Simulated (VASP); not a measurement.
Runs of VASP 6.6.1 on Be2Al5. Symmetry: P4/mmm, No. 123, tetragonal system. Conventional cell: a = 6.411 Å, b = 6.411 Å, c = 2.688 Å, α = 90.00°, β = 90.00°, γ = 90.00°. Be (site symmetry mmm) has 8 Al at 2.66 Å and 2 Be at 2.69 Å as nearest neighbours. Al (site symmetry m2m) is surrounded by 5 Al at 2.64 to 2.69 Å and 4 Be at 2.66 Å. Al (site symmetry 4/mmm) has 6 Al at 2.64 to 2.69 Å as nearest neighbours. The cell comes from a database or a generator and needn't be the stable form of this composition.

```tsv
level	pressure (GPa)	V0 (Å³/atom)	largest force (eV/Å)
AM05	0.0	15.46	-
RPBE	0.1	16.07	-
vdW-DF-cx	0.0	(a)	0.02
optB88-vdW	0.0	16.07	0.02
rev-vdW-DF2	0.0	15.82	0.01
```

Alike in all rows: task relaxation of cell and atoms; potentials or basis VASP PAW PBE potentials, release 64 (Be, Al); no spin polarisation; cell relaxed; k mesh 3 × 3 × 7; cutoff (eV) 600; smearing fermi-dirac 0.05 eV.

Fill in the values left out.

(a) 15.83.

Caveats: the PAW data sets were made with another functional, which shifts forces and pressure a little.

Wall times with 7 atoms in the input: RPBE cell relaxation, 39 s; AM05 cell relaxation, 53 s; optB88-vdW cell relaxation, 2.2 min; rev-vdW-DF2 cell relaxation, 5 min; vdW-DF-cx cell relaxation, 5.1 min. They ran on one MPI rank of Intel Xeon 6975P-C (Granite Rapids). Each time covers all that its run computed. The hosts were shared with other jobs.

Checking the settings:

There is a warning in the output of the VASP runs behind these results:

```
Your highest band is occupied at some k-points! Unless you are
performing a calculation for an insulator or semiconductor, without
unoccupied bands, you have included TOO FEW BANDS!! Please increase
the parameter NBANDS in file INCAR to ensure that the highest band
is unoccupied at all k-points. It is always recommended to include
a few unoccupied bands to accelerate the convergence of
molecular-dynamics runs (even for insulators or semiconductors),
since the presence of unoccupied bands improves wavefunction
prediction and helps to suppress 'band-crossings'.
```

With so few bands the highest one wasn't always empty. A run without an empty band can't tell whether further states should be occupied, and if they should, its results are off.

Each run in the table below was done again with the change shown and all else as before. The warning no longer appears.

| run | change | quantity | first run | second run |
| --- | --- | --- | --- | --- |
| Be2Al5, vdW-DF-cx, 3×3×7 mesh | NBANDS default → 19 | relaxed volume per atom (Å³) | 15.83 | 15.83 |
| Be2Al5, AM05, 3×3×7 mesh | NBANDS default → 19 | relaxed volume per atom (Å³) | 15.46 | 15.46 |
| Be2Al5, rev-vdW-DF2, 3×3×7 mesh | NBANDS default → 19 | relaxed volume per atom (Å³) | 15.82 | 15.82 |
| Be2Al5, optB88-vdW, 3×3×7 mesh | NBANDS default → 19 | relaxed volume per atom (Å³) | 16.07 | 16.07 |
| Be2Al5, RPBE, 3×3×7 mesh | NBANDS default → 19 | relaxed volume per atom (Å³) | 16.07 | 16.07 |

The values in the table hardly move, which could only be known by checking.

All runs used VASP 6.6.1, the later ones in a build with local bug fixes. The second runs took 60 s to 27 min each on one core of an Intel Xeon, on a shared host.

The runs were started with:

```sh
cat potpaw_PBE.64/Be/POTCAR potpaw_PBE.64/Al/POTCAR > POTCAR
mpirun -np 1 vasp_std > vasp.out
```
